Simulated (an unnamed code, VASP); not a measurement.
# CuI (Marshite): VASP beside the unnamed code, part 2 of 2

Wanted: the spread between two codes on one cell, functional and k mesh.

VASP 6.6.1 and the unnamed code.

So far: The starting structure; VASP: G0W0 gap, PBE.

The database entry behind the starting cell differs from later determinations by our own check (about 0.15 % long (mineral sample)), so it need not match the best structure at ambient conditions.

In doubt: one-shot GW on d or f shells is unsure, so the values of those runs are not to be relied on.

**3. The unnamed code: G0W0 gap, PBE**

Level of this step: the unnamed code beside VASP: G0W0 on Kohn-Sham DFT, plane waves, PBE, G0W0 (unnamed code).

The unnamed code runs on its default PAW (the set named soft_2) files.

The same cell, functional and mesh now go to the unnamed code, which takes its cutoff from its data sets.

input.yaml

```yaml
crystal:
  lattice:
    - [0.0, 3.0315, 3.0315]
    - [3.0315, 0.0, 3.0315]
    - [3.0315, 3.0315, 0.0]
  atoms:
    - { symbol: Cu, position: [0.25, 0.25, 0.25] }
    - { symbol: I, position: [0.0, 0.0, 0.0] }
hamiltonian:
  xc: pbe
  pseudopotentials: { kind: paw }
kpoints:
  mp_grid: { grid: [6, 6, 6] }
scf:
  occupations: { method: fixed }
gw:
  n_empty_bands: 119
  ecut_chi: 100.0
  qp_bands: [v2, c2]
  qp_kpoints: band_edges
  screening: { model: contour_deformation }
```

Started as:

```sh
$ dft run input.yaml --threads 4 --pin off --max-ram 9216MiB --backend cpu --events-out ev --progress --plain --runs-dir out
```

Numbers of over 12 decimals in the logs are rounded to 6 here.

The program printed:

```text
Engine: dft, x86_64-unknown-linux-gnu
Pseudopotentials: kind: paw
Pseudopotential: Cu, paw, valence charge 19, recommended cutoff 420 eV (normal), Cu.paw
Pseudopotential: I, paw, valence charge 17, recommended cutoff 420 eV (normal), I.paw
Functional definition: PBE
  parameter kappa = 0.804
  parameter beta = 0.066725
  exchange = pbe_x(kappa = kappa, mu = beta*pi^2/3)
  correlation = pbe_c(beta = beta)
Crystal: 2 atoms, lattice volume = 55.719 Å³
Basis set: ecut = 420 eV, 1067 PW (Γ)
Bands: 22, of which v1, the nominal top of the filled ones, is band 18 counted from 1 (17 counted from 0)
Symmetry: 24 space group operations
Space group: F-43m (ITA 216), of the structure as read, at distance tolerance 3.8e-5 Å
k-points: 16 of 216 (time reversal used)
Non-local potential: Cu, projectors of the file, l = 0: 3, l = 1: 2, l = 2: 3, l = 3: 1
Non-local potential: I, projectors of the file, l = 0: 2, l = 1: 2, l = 2: 2, l = 3: 2
PAW form: soft (Blöchl's): semilocal exchange-correlation on the pseudo side does not see the compensation charge
PAW one-centre angular grid: Cu, 590 points (default); XC on 64 Gauss nodes
PAW one-centre angular grid: I, 590 points (default); XC on 64 Gauss nodes
Initial density: superposition of atomic densities (neutral atoms: chi_scale 0, normalization atom), corrected by the library's trained network
Initial wavefunctions: pseudopotential atomic-orbital guess
Functional: x = pbe(κ = 0.804, μ = 0.219515), c = pbe(β = 0.066725)
SCF iter   1: F=—  HF=-14138.363687 eV  |F-HF|=—  |Δ(HF+E_count)|=         —  Δρ=1.30e-3  dr2=7.12e-4  ethr=1.77e-3  ⟨swp⟩=5.1  Hψ=1433  notcnv=0  defer=28
preconditioner: auto → none  [insulator: Δε(μ)=1.133 eV  Ē_g=8.970 eV  n_scr=14 (ndim 8)  ℏωp=21.1 eV  f_vac=0.179  ε∞_Penn≈6.5]
SCF iter   2: F=—  HF=-14138.363929 eV  |F-HF|=—  |Δ(HF+E_count)|=   2.43e-4  Δρ=2.21e-3  dr2=1.69e-3  ethr=1.98e-6  ⟨swp⟩=3.1  Hψ=857  notcnv=0  defer=28
SCF iter   3: F=—  HF=-14138.363555 eV  |F-HF|=—  |Δ(HF+E_count)|=   3.75e-4  Δρ=1.98e-4  dr2=1.75e-5  ethr=1.98e-6  ⟨swp⟩=2.0  Hψ=651  notcnv=0  defer=28
SCF iter   4: F=—  HF=-14138.363590 eV  |F-HF|=—  |Δ(HF+E_count)|=   3.53e-5  Δρ=6.51e-5  dr2=1.47e-6  ethr=4.86e-8  ⟨swp⟩=2.0  Hψ=518  notcnv=0  defer=28
SCF iter   5: F=—  HF=-14138.363597 eV  |F-HF|=—  |Δ(HF+E_count)|=   6.78e-6  Δρ=2.46e-5  dr2=3.38e-7  ethr=4.07e-9  ⟨swp⟩=2.0  Hψ=564  notcnv=0  defer=28
SCF iter   6: F=-14138.363597 eV  HF=-14138.363597 eV  |F-HF|=1.13e-8  |Δ(HF+E_count)|=   6.75e-7  Δρ=4.07e-6  dr2=6.22e-9  ethr=2.78e-10  ⟨swp⟩=7.0  Hψ=1412  notcnv=0
SCF 1 converged in 6 iterations: F = -14138.363597 eV  dr2 = 6.22e-9
  greatest PAW one-centre occupation: 1.000 electrons in one spin orbital (limit 2), on the Cu atom at site 0 (counted from 0), in its partial waves of l = 0
NSCF: frozen V_eff on 16 k-points
G₀W₀ screening: q 1/16
G₀W₀ screening: q 2/16 (q-point 6)
G₀W₀ screening: q 3/16 (q-point 7)
G₀W₀ screening: q 4/16 (q-point 8)
G₀W₀ screening: q 5/16 (q-point 11)
G₀W₀ screening: q 6/16 (q-point 14)
G₀W₀ screening: q 7/16 (q-point 15)
G₀W₀ screening: q 8/16 (q-point 9)
G₀W₀ screening: q 9/16 (q-point 12)
G₀W₀ screening: q 10/16 (q-point 16)
G₀W₀ screening: q 11/16 (q-point 2)
G₀W₀ screening: q 12/16 (q-point 3)
G₀W₀ screening: q 13/16 (q-point 5)
G₀W₀ screening: q 14/16 (q-point 10)
G₀W₀ screening: q 15/16 (q-point 4)
G₀W₀ screening: q 16/16 (q-point 13)
G₀W₀ self-energy: k 1/9
G₀W₀ self-energy: k 2/9
G₀W₀ self-energy: k 3/9
G₀W₀ self-energy: k 4/9
G₀W₀ self-energy: k 5/9
G₀W₀ self-energy: k 6/9
G₀W₀ self-energy: k 7/9
G₀W₀ self-energy: k 8/9
G₀W₀ self-energy: k 9/9
NSCF: frozen V_eff on 1 k-points
NSCF: frozen V_eff on 1 k-points
SCF converged after 6 iterations
Free energy (F): -14138.363597 eV
Harris-Foulkes:  -14138.363597 eV  (|F-HF|=1.13e-8)
Internal energy: -14138.363597 eV  (E = F + TS)
E sigma→0 (E₀):  -14138.363597 eV
Fermi energy:    8.157437 eV
--- Per-component energies (eV) ---
  E_band       = -867.419087
  E_kinetic    = 489.442093
  E_local      = -7622.649239  (includes V_loc(G=0)·N_el)
  E_nonlocal   = 313.655564
  E_hartree    = 3542.939606
  E_xc         = -215.247114
  E_vxc        = -241.058058  (∫ρ·V_xc dr)
  E_paw        = -6492.373353  (= ΣΔE_a)
  E_vpaw       = -892.685054  (= ΣTr[D̂ρ^β])
  E_aug_tail   = 0.000298  (compensation charges beyond the density's cutoff)
  E_ewald      = -4154.131452
  E_smearing   = -0.000000  (= −TS)
  E_closure    = 0.000000  (closes the sum)
  Σ components = -14138.363597   (vs F -14138.363597, Δ=0.00e0)
--- Band table (eV; the first three rows and the last of 16) ---
  k-point 0: bands = [... 14 lower, 6.3085, 8.1574, 8.1574, 8.1574, 9.2782, 13.0325, 13.0325, 13.0325]
  k-point 1: bands = [... 14 lower, 6.2996, 7.2909, 7.9641, 7.9641, 10.2072, 13.0300, 13.3802, 13.3802]
  k-point 2: bands = [... 14 lower, 6.3106, 6.6040, 7.6175, 7.6175, 10.3875, 13.6406, 13.6406, 14.5711]
  k-point 15: bands = [... 14 lower, 6.2660, 6.3912, 6.5815, 6.8618, 12.0145, 12.0595, 15.2502, 15.3168]
--- G₀W₀: contour deformation, 7 samples at zero and on the imaginary axis and 3 off it, 216 q-points, 119 empty bands' worth ---
  eigenvalues of the whole cell's RPA ε∞ on this k-mesh (on a slab, of 1 + 4πα/V) = 6.8803, 6.8803, 6.8803; static W/v taken at q = 0 is 0.145343
  gw.qp_kpoints: band_edges: 9 of 16 stored k-points solved, in 1 pass; an edge of the gap read off the rows below is read off those points alone
    valence top: of the k-points left out ik 7 came nearest to being solved in a further pass, in band 18 (counted from 1, as in the quasiparticle table): it holds the edge there only if its correction is more favourable than any solved in that band by at least 0.686 eV; those differ by 0.076 eV
    conduction bottom: of the k-points left out ik 10 came nearest to being solved in a further pass, in band 19 (counted from 1, as in the quasiparticle table): it holds the edge there only if its correction is more favourable than any solved in that band by at least 1.614 eV; those differ by 0.368 eV
    ik  band        ε_KS         Σx   Σc(E_QP)       V_xc       Z   E_QP_lin       E_QP  E_QP is
     0    17      8.1574   -35.8376     5.4037   -29.8566  0.7155     7.5690     7.5801  root
     0    18      8.1574   -35.8376     5.4037   -29.8566  0.7155     7.5690     7.5801  root
     0    19      9.2782    -8.2552    -3.8656   -12.5040  0.7917     9.6649     9.6615  root
     0    20     13.0325    -6.6954    -4.1327   -11.1469  0.7697    13.3545    13.3512  root
     1    17      7.9641   -36.0044     5.5959   -29.8126  0.7111     7.3559     7.3683  root
     1    18      7.9641   -36.0044     5.5959   -29.8126  0.7111     7.3559     7.3683  root
     1    19     10.2072    -8.8566    -3.8595   -13.1140  0.7847    10.6090    10.6050  root
     1    20     13.0300    -7.4811    -4.0620   -11.8345  0.7688    13.3240    13.3214  root
     2    17      7.6175   -36.4158     5.9728   -29.8154  0.7026     6.9751     6.9898  root
     2    18      7.6175   -36.4158     5.9728   -29.8154  0.7026     6.9751     6.9898  root
     2    19     10.3875    -8.3833    -3.8976   -12.6917  0.7838    10.8026    10.7984  root
     2    20     13.6406    -7.5005    -4.1451   -11.9647  0.7593    13.9629    13.9597  root
     3    17      7.4486   -36.4775     6.1283   -29.7066  0.6988     6.7900     6.8060  root
     3    18      7.4486   -36.4775     6.1283   -29.7066  0.6988     6.7900     6.8060  root
     3    19     10.2974    -8.8391    -3.7667   -13.0086  0.7835    10.7042    10.7002  root
     3    20     13.5760    -7.8117    -4.0225   -12.1353  0.7609    13.8798    13.8770  root
     4    17      7.6682   -36.4839     5.9439   -29.9255  0.7029     7.0397     7.0537  root
     4    18      7.6682   -36.4839     5.9439   -29.9255  0.7029     7.0397     7.0537  root
     4    19     10.7656   -10.1628    -3.7859   -14.3668  0.7775    11.1883    11.1837  root
     4    20     12.0552    -6.4148    -3.9175   -10.5820  0.7814    12.3066    12.3049  root
     6    17      7.0784   -39.6047     7.0991   -31.8744  0.6793     6.4305     6.4472  root
     6    18      7.2208   -37.7421     6.6066   -30.4854  0.6891     6.5534     6.5707  root
     6    19     11.1650    -9.3503    -3.8506   -13.6240  0.7764    11.5931    11.5880  root
     6    20     12.9991    -7.7380    -3.9265   -11.9200  0.7679    13.2565    13.2546  root
[...]
9    17      6.9504   -39.5761     7.2666   -31.6601  0.6752     6.2823     6.3010  root
     9    18      6.9504   -39.5761     7.2666   -31.6601  0.6752     6.2823     6.3010  root
     9    19     11.0743    -8.4143    -3.4612   -12.1206  0.7837    11.3208    11.3194  root
     9    20     11.4530    -9.6839    -3.6022   -13.5985  0.7754    11.7680    11.7654  root
    12    17      6.6626   -41.6328     8.0119   -32.9679  0.6602     5.9895     6.0096  root
    12    18      6.6626   -41.6328     8.0119   -32.9679  0.6602     5.9895     6.0096  root
    12    19     10.8670    -9.4623    -3.0233   -12.6015  0.7854    10.9831    10.9829  root
    12    20     11.0543   -10.9491    -3.3209   -14.6283  0.7748    11.4159    11.4126  root
```

Wall time 38 s (4 threads of Intel Xeon Platinum 8375C at 2.90GHz (Ice Lake), shared host); peak memory 0.61 GiB; 2.1 min of CPU time.

Reading the cycles: dr2 is the Hartree energy of the density residual (eV), the measure of convergence; HF is the Harris–Foulkes estimate of the energy, which meets the free energy F at convergence.

**4. Side by side**

Known differences besides the potentials themselves: the two programs' PAW sets differ in cores and partial waves; the data sets hold 36 valence electrons in the unnamed code (default PAW (the set named soft_2) files) and 18 in VASP; the cutoff is 420 eV in the unnamed code and 440 eV in VASP; the unnamed code integrates over frequency by contour deformation, VASP on a grid of NOMEGA points. Total energies have different zeros and are not compared.

The two programs side by side:

```csv
quantity,unnamed code,VASP,difference
G0W0 gap on the mesh (eV),2.10,2.27,-0.18
PBE gap under it (eV),1.12,1.11,+0.01
```

**5. Other set-ups**

Further runs change the set-up of one program: the unnamed code's method, potentials or start, or VASP's data sets, cutoff or form of LDA. The table gives the unnamed code less VASP for each quantity, since a change that brings one quantity closer may part another.

```csv
run,G0W0 gap on the mesh (eV),PBE gap under it (eV)
as above,-0.18,0.0085
The unnamed code's larger PAW set (cutoff 1050 eV),-0.17,0.0077
norm-conserving potentials (cutoff 1252 eV),-0.14,0.025
```

Wall times of the further runs, in the table's order: the unnamed code 82 s and the unnamed code 76 s, on 4 threads of Intel Xeon Platinum 8375C at 2.90GHz (Ice Lake), shared host.

**6. What came out**

- difference in G0W0 gap on the mesh (G0W0 gap, PBE): -0.18 eV

What this shows: The difference in G0W0 gap on the mesh is -0.18 eV (G0W0 gap, PBE), beyond the 0.15 eV picked in this series as the mark of a large difference. G0W0 gap, PBE, norm-conserving potentials (cutoff 1252 eV): the difference in PBE gap under it goes from 0.0085 to 0.025 eV. Such differences can come from data sets, numerical settings and the points named under the comparisons, not from the functional's error against experiment.

[Lines on the potential files, build, host, timing and source positions are cut from VASP's logs without a mark.]

[Logs are printed without paths, hosts, clocks, repeated set-up lines and the standing remarks that a program may print on its own settings, such as how far it seeks lower states.]

[Hosts, paths, dates, database ids (printed as entryN), source tags and the programs' standing remarks are cut or masked in the printed files.]
